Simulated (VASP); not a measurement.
# TaN: vibrations by perturbation theory with PBEsol

The system is TaN.

```
CELL_PARAMETERS angstrom
0.00000 2.15201 2.15201
2.15201 0.00000 2.15201
2.15201 2.15201 0.00000
ATOMIC_POSITIONS crystal
Ta 0.50000 0.50000 0.50000
N 0.00000 0.00000 0.00000
```

```json
{
 "Program": "VASP 6.6.1",
 "Task": "vibrations by perturbation theory",
 "Functional": "PBEsol",
 "Potentials or basis": "VASP PAW PBE potentials, release 64 (Ta_pv, N)",
 "Cutoff": "520 eV",
 "k mesh": "16 × 16 × 16",
 "Occupations": "fermi-dirac, width 0.15 eV",
 "Spin": "no spin polarisation",
 "Dipole correction": "no",
 "Further INCAR settings": "ALGO = Normal; EDIFF = 1e-08; IBRION = 8; NSW = 1"
}
```

| Quantity | Value |
| --- | --- |
| Highest phonon frequency at Γ, LO-TO splitting left out | 477 cm⁻¹ |

Phonon frequencies in cm⁻¹ (negative: imaginary):
| q point | frequencies |
| --- | --- |
| (0.000, 0.000, 0.000) | 0 0 0 477 477 477 |

It took 3.4 min on 1 thread of AMD EPYC 9R45 96-Core Processor (Zen 5) (shared host), peak memory 0.3 GiB.

Caveat: the cell wasn't relaxed at this level first, which shifts response properties.

A closer look at the VASP input:

There is a warning in the output of the VASP run above:

```
Your highest band is occupied at some k-points! Unless you are
performing a calculation for an insulator or semiconductor, without
unoccupied bands, you have included TOO FEW BANDS!! Please increase
the parameter NBANDS in file INCAR to ensure that the highest band
is unoccupied at all k-points. It is always recommended to include
a few unoccupied bands to accelerate the convergence of
molecular-dynamics runs (even for insulators or semiconductors),
since the presence of unoccupied bands improves wavefunction
prediction and helps to suppress 'band-crossings'.
```

With 12 bands the highest one wasn't always empty. A run without an empty band can't tell whether further states should be occupied, and if they should, its results are off.

So the calculation was run again with this line in the INCAR, all else as before:

```
NBANDS = 18
```

The warning no longer appears.

|  | first run | second run |
| --- | --- | --- |
| highest mode of the calculated cell (cm⁻¹) | 477 | 477 |

Here the values hardly move, which could only be known by checking.

Both runs used VASP 6.6.1, the later one in a build with local bug fixes. The second took 198 s on one core of an Intel Xeon 6975P-C, on a shared host.

The calculation was launched with:

```sh
cat potpaw_PBE.64/Ta_pv/POTCAR potpaw_PBE.64/N/POTCAR > POTCAR
mpirun -np 1 vasp_std > vasp.out
```
